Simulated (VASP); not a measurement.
# K in VASP: a series of runs

K is run at these levels: LDA; tasks: single point.

All numbers are computed with VASP 6.6.1; they aren't measurements. Logs are shortened: lines on timing, memory, paths and dates and some standing lists are left out, and cuts for length are marked.

## 1. The cell of the first run

The cell holds a slab with vacuum, 4 atoms: a = 4.725 Å, b = 4.725 Å, c = 17.718 Å, α = 90.00°, β = 90.00°, γ = 117.88°.

## 2. Single point, LDA

Input file INCAR:

```
ALGO = Normal
DIPOL = 0.5 0.5 0.500
EDIFF = 1E-6
ENCUT = 520
GGA = CA
IDIPOL = 3
ISIF = 2
ISMEAR = -1
LASPH = True
LCHARG = False
LDIPOL = True
LREAL = False
LWAVE = False
NBANDS = 26
NELM = 80
PREC = Accurate
SIGMA = 0.1
```

Input file KPOINTS:

```
k-points
0
Gamma
  4 4 1
```

Input file POSCAR:

```
K
1.0
    4.7251250000      0.0000000000      0.0000000000
   -2.2093569315      4.1767868290      0.0000000000
    0.0000000000      0.0000000000     17.7176970000
K
4
Direct
    0.8206130000      0.1793870000      0.1693222319
    0.1793870000      0.8206130000      0.3897740773
    0.8206130000      0.1793870000      0.6102259227
    0.1793870000      0.8206130000      0.8306777681
```

Potentials or basis: VASP PAW LDA potentials, release 64 (K_sv).

Started as:

```
$ cat potpaw_LDA.64/K_sv/POTCAR > POTCAR
$ mpirun -np 1 vasp_std > vasp.out
```

OUTCAR:

```text
EDIFF = 1E-6
   ENCUT = 520
   GGA = CA
   ISIF = 2
   ISMEAR = -1
   LASPH = True
   LREAL = False
   NELM = 80
   PREC = Accurate

 ion  position               nearest neighbor table
   1  0.821  0.179  0.169-
   2  0.179  0.821  0.390-
   3  0.821  0.179  0.610-
   4  0.179  0.821  0.831-

  LATTYP: Found a base centered orthorhombic cell.
 ALAT       =     4.8759242395
 B/A-ratio  =     1.6602432002
 C/A-ratio  =     3.6337104782

  Lattice vectors:

 A1 = (   4.7251250000,   0.0000000000,   0.0000000000)
 A2 = (  -2.2093569315,   4.1767868290,   0.0000000000)
 A3 = (   0.0000000000,   0.0000000000,  17.7176970000)

Analysis of symmetry for initial positions (statically):
=====================================================================
 Subroutine PRICEL returns:
 Original cell was already a primitive cell.

 Routine SETGRP: Setting up the symmetry group for a
 base centered orthorhombic supercell.

 Subroutine GETGRP returns: Found  4 space group operations
 (whereof  4 operations were pure point group operations)
 out of a pool of  8 trial point group operations.

The static configuration has the point symmetry C_2h.

Analysis of symmetry for dynamics (positions and initial velocities):
=====================================================================
 Subroutine PRICEL returns:
 Original cell was already a primitive cell.

 Routine SETGRP: Setting up the symmetry group for a
 base centered orthorhombic supercell.

 Subroutine GETGRP returns: Found  4 space group operations
 (whereof  4 operations were pure point group operations)
 out of a pool of  8 trial point group operations.

The dynamic configuration has the point symmetry C_2h.

 Subroutine INISYM returns: Found  4 space group operations
 (whereof  4 operations are pure point group operations),
 and found     1 'primitive' translations

----------------------------------------------------------------------------------------

                                     Primitive cell

  volume of cell :     349.6736

  direct lattice vectors                    reciprocal lattice vectors
     4.725125000  0.000000000  0.000000000     0.211634613  0.111946436  0.000000000
    -2.209356931  4.176786829  0.000000000     0.000000000  0.239418491  0.000000000
     0.000000000  0.000000000 17.717697000     0.000000000  0.000000000  0.056440744

  length of vectors
     4.725125000  4.725125000 17.717697000     0.239418491  0.239418491  0.056440744

  position of ions in fractional coordinates (direct lattice)
[... 70 lines left out ...]
   NFREE  =      0    steps in history (QN), initial steepest desc. (CG)
   ISIF   =      2    stress and relaxation
   ISYM   =      2    0-nonsym 1-usesym 2-fastsym
   POTIM  = 0.5000    time-step for ionic-motion
   TEBEG  =    0.0;   TEEND  =   0.0 temperature during run
   PSTRESS=    0.0 pullay stress
   NELECT =      36.0000    total number of electrons
   NUPDOWN=      -1.0000    fix difference up-down
   EMIN   =  10.00;   EMAX   =-10.00  energy-range for DOS
   EFERMI =   0.00;   METHOD = LEGACY
   ISMEAR =    -1;   SIGMA  =   0.10  broadening in eV -4-tet -1-fermi 0-gaus
   EFERMI_NEDOS =   21; number of points for ismear=-14 and -15
   IALGO  =     38    algorithm
   IMIX   =      4    mixing-type and parameters
     AMIX     =   0.40;   BMIX     =  1.00
     AMIX_MAG =   1.60;   BMIX_MAG =  1.00
  volume/ion in A,a.u.               =      87.42       589.93
  Fermi-wavevector in a.u.,A,eV,Ry     =   0.767281  1.449952  8.010033  0.588721
  Thomas-Fermi vector in A             =   1.867804
   LORBIT       =      0    0 simple, 1 ext, 2 COOP (PROOUT), +10 PAW based schemes
   GGA     = CA    functional components
   LHFCALC =     F    Hartree Fock is set to
   AEXX    =    0.0000 exact exchange contribution
   IVDW    =     0    specifies the selected vdW correction
   LEPSILON=     F    determine dielectric tensor
   LRPA    =     F    only Hartree local field effects (RPA)
 non-spin polarized calculation
  energy-cutoff  :      520.00
  volume of cell :      349.67
 maximum number of plane-waves:      9438
   NGX = 17   NGY = 17   NGZ = 65

 number of electron      36.0000000 magnetization

 dipolmoment           0.000000      0.000000     -0.000000 electrons x Angstroem

 Free energy of the ion-electron system (eV)
  ---------------------------------------------------
  ext. energy  EPLUGINS =         0.00000000
  ---------------------------------------------------
  free energy    TOTEN  =        -4.34498715 eV

  energy without entropy =       -4.21987015  energy(sigma->0) =       -4.28242865

 E-fermi :  -0.5015     XC(G=0):  -5.3834

 val. band max:       -0.5410358432   @ k =   0.2500   0.2500   0.0000
 cond. band min:      -0.4510482259   @ k =   0.5000   0.0000   0.0000
 fundamental gap:      0.0899876174
 Fermi energy:        -0.5015312268

 k-point     1 :       0.0000    0.0000    0.0000
  band No.  band energies     occupation
      1     -32.6372      2.00000
      2     -32.6372      2.00000
      3     -32.4249      2.00000
      4     -32.4233      2.00000
      5     -16.3535      2.00000
      6     -16.3527      2.00000
[... 192 lines left out ...]
     25       1.4587      0.00000
     26       1.7442      0.00000

------------------------ aborting loop because EDIFF is reached ----------------------------------------

 vacuum level on the upper side and lower side of the slab       (xc-potential included)        -3.041        -3.041

  FORCE on cell =-STRESS in cart. coord.  units (eV):
  Direction    XX          YY          ZZ          XY          YZ          ZX
  --------------------------------------------------------------------------------------
  -------------------------------------------------------------------------------------
  Total       -0.9374443     -0.9241374     -1.7047250      0.0125783      0.0030424     -0.0050511
  in kB       -4.2952967     -4.2343258     -7.8109171      0.0576328      0.0139398     -0.0231435
  external PRESSURE =      -5.4468465 kB  Pullay stress =       0.0000000 kB

 VOLUME and BASIS-vectors are now :
 -----------------------------------------------------------------------------
  energy-cutoff  :      520.00
  volume of cell :      349.67
      direct lattice vectors                 reciprocal lattice vectors
     4.725125000  0.000000000  0.000000000     0.211634613  0.111946436  0.000000000
    -2.209356931  4.176786829  0.000000000     0.000000000  0.239418491  0.000000000
     0.000000000  0.000000000 17.717697000     0.000000000  0.000000000  0.056440744

 POSITION                                       TOTAL-FORCE (eV/Angst)
 -----------------------------------------------------------------------------------
      3.48117      0.74926      3.00000         0.001777     -0.001071      0.030063
     -0.96540      3.42753      6.90590        -0.003378      0.002035     -0.005336
      3.48117      0.74926     10.81180         0.003378     -0.002035      0.005336
     -0.96540      3.42753     14.71770        -0.001777      0.001071     -0.030063
 -----------------------------------------------------------------------------------
    total drift:                                0.000000     -0.000000      0.000000

  FREE ENERGIE OF THE ION-ELECTRON SYSTEM (eV)
  ---------------------------------------------------
  free  energy   TOTEN  =        -4.3449871498 eV

  energy  without entropy=       -4.2198701544  energy(sigma->0) =       -4.28242865

 vacuum level on the upper side and lower side of the slab        -1.034        -1.034
```

OSZICAR:

```text
N       E                     dE             d eps       ncg     rms          rms(c)
DAV:   1     0.264395244276E+03    0.26440E+03   -0.14837E+04   372   0.107E+03
DAV:   2     0.196948912691E+02   -0.24470E+03   -0.24063E+03   400   0.333E+02
DAV:   3    -0.327228328447E+01   -0.22967E+02   -0.22813E+02   592   0.748E+01
DAV:   4    -0.436640503293E+01   -0.10941E+01   -0.10903E+01   512   0.166E+01
DAV:   5    -0.442466433715E+01   -0.58259E-01   -0.58242E-01   584   0.295E+00    0.397E+00
DAV:   6    -0.435814555267E+01    0.66519E-01   -0.71038E-01   494   0.171E+00    0.225E+00
DAV:   7    -0.434911326185E+01    0.90323E-02   -0.13057E-01   482   0.761E-01    0.113E+00
DAV:   8    -0.434494802234E+01    0.41652E-02   -0.43355E-02   480   0.374E-01    0.108E-01
DAV:   9    -0.434499173940E+01   -0.43717E-04   -0.22866E-03   484   0.188E-01    0.704E-02
DAV:  10    -0.434497966726E+01    0.12072E-04   -0.47825E-04   496   0.632E-02    0.226E-02
DAV:  11    -0.434498592491E+01   -0.62577E-05   -0.78900E-05   484   0.401E-02    0.790E-03
DAV:  12    -0.434498665517E+01   -0.73025E-06   -0.10554E-05   440   0.117E-02    0.302E-03
DAV:  13    -0.434498714980E+01   -0.49463E-06   -0.13287E-06   372   0.545E-03
   1 F= -.43449871E+01 E0= -.42824287E+01  d E =-.125117E+00
```

Run time: 35 s. Hardware: 1 thread of Intel Xeon Platinum 8488C (Sapphire Rapids), shared host; peak memory 0.33 GiB.

What came out:

| Property | Result |
| --- | --- |
| Free energy | -4.3450 eV |
| Largest force | 0.030 eV/Å |
| Band gap on the k mesh | zero (band 18 reaches -0.16 eV, above the bottom of band 19 at -1.85 eV) |

Forces in eV/Å, atoms in the order of the input:
```
K    0.002 -0.001  0.030
K   -0.003  0.002 -0.005
K    0.003 -0.002  0.005
K   -0.002  0.001 -0.030
```

Caveat: the k points lie up to 0.38 Å⁻¹ apart.

## 3. Single point, LDA

This run uses another cell than the first one, of 97.29 Å³/atom, 1.113 times its volume.

INCAR is that of step 2.

KPOINTS is that of step 2.

Input file POSCAR:

```
K
1.0
    4.7251250000      0.0000000000      0.0000000000
   -2.2093569315      4.1767868290      0.0000000000
    0.0000000000      0.0000000000     19.7176970000
K
4
Direct
    0.8206130000      0.1793870000      0.2028634480
    0.1793870000      0.8206130000      0.4009544827
    0.8206130000      0.1793870000      0.5990455173
    0.1793870000      0.8206130000      0.7971365520
```

Potentials or basis: VASP PAW LDA potentials, release 64 (K_sv).

Started as:

```
$ cat potpaw_LDA.64/K_sv/POTCAR > POTCAR
$ mpirun -np 1 vasp_std > vasp.out
```

OUTCAR:

```text
EDIFF = 1E-6
   ENCUT = 520
   GGA = CA
   ISIF = 2
   ISMEAR = -1
   LASPH = True
   LREAL = False
   NELM = 80
   PREC = Accurate

 ion  position               nearest neighbor table
   1  0.821  0.179  0.203-
   2  0.179  0.821  0.401-
   3  0.821  0.179  0.599-
   4  0.179  0.821  0.797-

  LATTYP: Found a base centered orthorhombic cell.
 ALAT       =     4.8759242395
 B/A-ratio  =     1.6602432002
 C/A-ratio  =     4.0438891237

  Lattice vectors:

 A1 = (   4.7251250000,   0.0000000000,   0.0000000000)
 A2 = (  -2.2093569315,   4.1767868290,   0.0000000000)
 A3 = (   0.0000000000,   0.0000000000,  19.7176970000)

Analysis of symmetry for initial positions (statically):
=====================================================================
 Subroutine PRICEL returns:
 Original cell was already a primitive cell.

 Routine SETGRP: Setting up the symmetry group for a
 base centered orthorhombic supercell.

 Subroutine GETGRP returns: Found  4 space group operations
 (whereof  4 operations were pure point group operations)
 out of a pool of  8 trial point group operations.

[... 153 lines left out ...]
 fundamental gap:      0.1010457386
 Fermi energy:        -0.6986505968

 k-point     1 :       0.0000    0.0000    0.0000
  band No.  band energies     occupation
      1     -32.8137      2.00000
      2     -32.8137      2.00000
      3     -32.5945      2.00000
      4     -32.5930      2.00000
      5     -16.5381      2.00000
      6     -16.5380      2.00000
[... 192 lines left out ...]
     25       1.0574      0.00000
     26       1.6526      0.00000

------------------------ aborting loop because EDIFF is reached ----------------------------------------

 vacuum level on the upper side and lower side of the slab       (xc-potential included)        -1.929        -1.929

  FORCE on cell =-STRESS in cart. coord.  units (eV):
  Direction    XX          YY          ZZ          XY          YZ          ZX
  --------------------------------------------------------------------------------------
  -------------------------------------------------------------------------------------
  Total       -0.9960952     -1.0007048     -1.2764577     -0.0043572      0.0030450     -0.0050554
  in kB       -4.1010932     -4.1200715     -5.2553930     -0.0179392      0.0125366     -0.0208139
  external PRESSURE =      -4.4921859 kB  Pullay stress =       0.0000000 kB

 VOLUME and BASIS-vectors are now :
 -----------------------------------------------------------------------------
  energy-cutoff  :      520.00
  volume of cell :      389.15
      direct lattice vectors                 reciprocal lattice vectors
     4.725125000  0.000000000  0.000000000     0.211634613  0.111946436  0.000000000
    -2.209356931  4.176786829  0.000000000     0.000000000  0.239418491  0.000000000
     0.000000000  0.000000000 19.717697000     0.000000000  0.000000000  0.050715862

 POSITION                                       TOTAL-FORCE (eV/Angst)
 -----------------------------------------------------------------------------------
      3.48117      0.74926      4.00000         0.001582     -0.000953      0.077396
     -0.96540      3.42753      7.90590        -0.003156      0.001901      0.004514
      3.48117      0.74926     11.81180         0.003156     -0.001901     -0.004514
     -0.96540      3.42753     15.71770        -0.001582      0.000953     -0.077396
 -----------------------------------------------------------------------------------
    total drift:                                0.000000     -0.000000      0.000000

  FREE ENERGIE OF THE ION-ELECTRON SYSTEM (eV)
  ---------------------------------------------------
  free  energy   TOTEN  =        -4.2623909374 eV

  energy  without entropy=       -4.1356618040  energy(sigma->0) =       -4.19902637

 vacuum level on the upper side and lower side of the slab        -0.135        -0.135
```

Run time: 45 s. Hardware: 1 thread of Intel Xeon Platinum 8488C (Sapphire Rapids), shared host; peak memory 0.34 GiB.

What came out:

```
Free energy            : -4.2624 eV
Largest force          : 0.077 eV/Å
Band gap on the k mesh : zero (band 18 reaches -0.31 eV, above the bottom of band 19 at -1.90 eV)
```

Forces in eV/Å, atoms in the order of the input:
```
K    0.002 -0.001  0.077
K   -0.003  0.002  0.005
K    0.003 -0.002 -0.005
K   -0.002  0.001 -0.077
```

Levels at points of the mesh, in eV from the Fermi level:
```
           k point  band 16  band 17  band 18  band 19  band 20  band 21
(0.00, 0.00, 0.00)   -15.58    -2.05    -1.71    -1.20    -0.35     0.33
(0.50, 0.00, 0.00)   -15.59     0.10     0.24     0.41     0.47     0.93
(0.50, 0.50, 0.00)   -15.59     0.21     0.39     0.53     0.60     1.02
```

Caveat: the k points lie up to 0.38 Å⁻¹ apart.

The «fundamental gap» in VASP's log is the distance between the sampled levels on either side of the Fermi energy, which even a metal has on a finite mesh.

Checking the settings:

The output of the VASP runs behind these results holds a warning:

```
The minimum charge density times volume of the cell along the axis
of the dipole correction is larger 1E-1, which could mean that your
workfunction is not accurate as there is no field free region in
your cell. Please consider either increasing the size of your cell
along the dipole correction (vacuum dimension) or perhaps
increasing the precision of your calculation.
```

The vacuum is too thin. The density hasn't died away where the dipole correction puts its step in the potential, so the correction isn't reliable.

The runs in the next table were repeated with the change shown and all else as before. The warning no longer appears.

| run | change | quantity | first run | second run |
| --- | --- | --- | --- | --- |
| K, LDA, 4×4×1 mesh, input cell of 87.42 Å³ per atom | 8 Å more vacuum | energy per atom, σ → 0 (eV) | -1.0706 | -1.0452 |
| K, LDA, 4×4×1 mesh, input cell of 97.29 Å³ per atom | 8 Å more vacuum | energy per atom, σ → 0 (eV) | -1.0498 | -1.0452 |

As far as this setting goes, the second runs' values are the better ones. The other settings are as before, and weren't tested. What the text above works out from the first values needs another look.

All runs used VASP 6.6.1, the later ones in a build with local bug fixes that don't change this comparison. The second runs took 90 s to 107 s each on one core of an Intel Xeon, on a shared host.
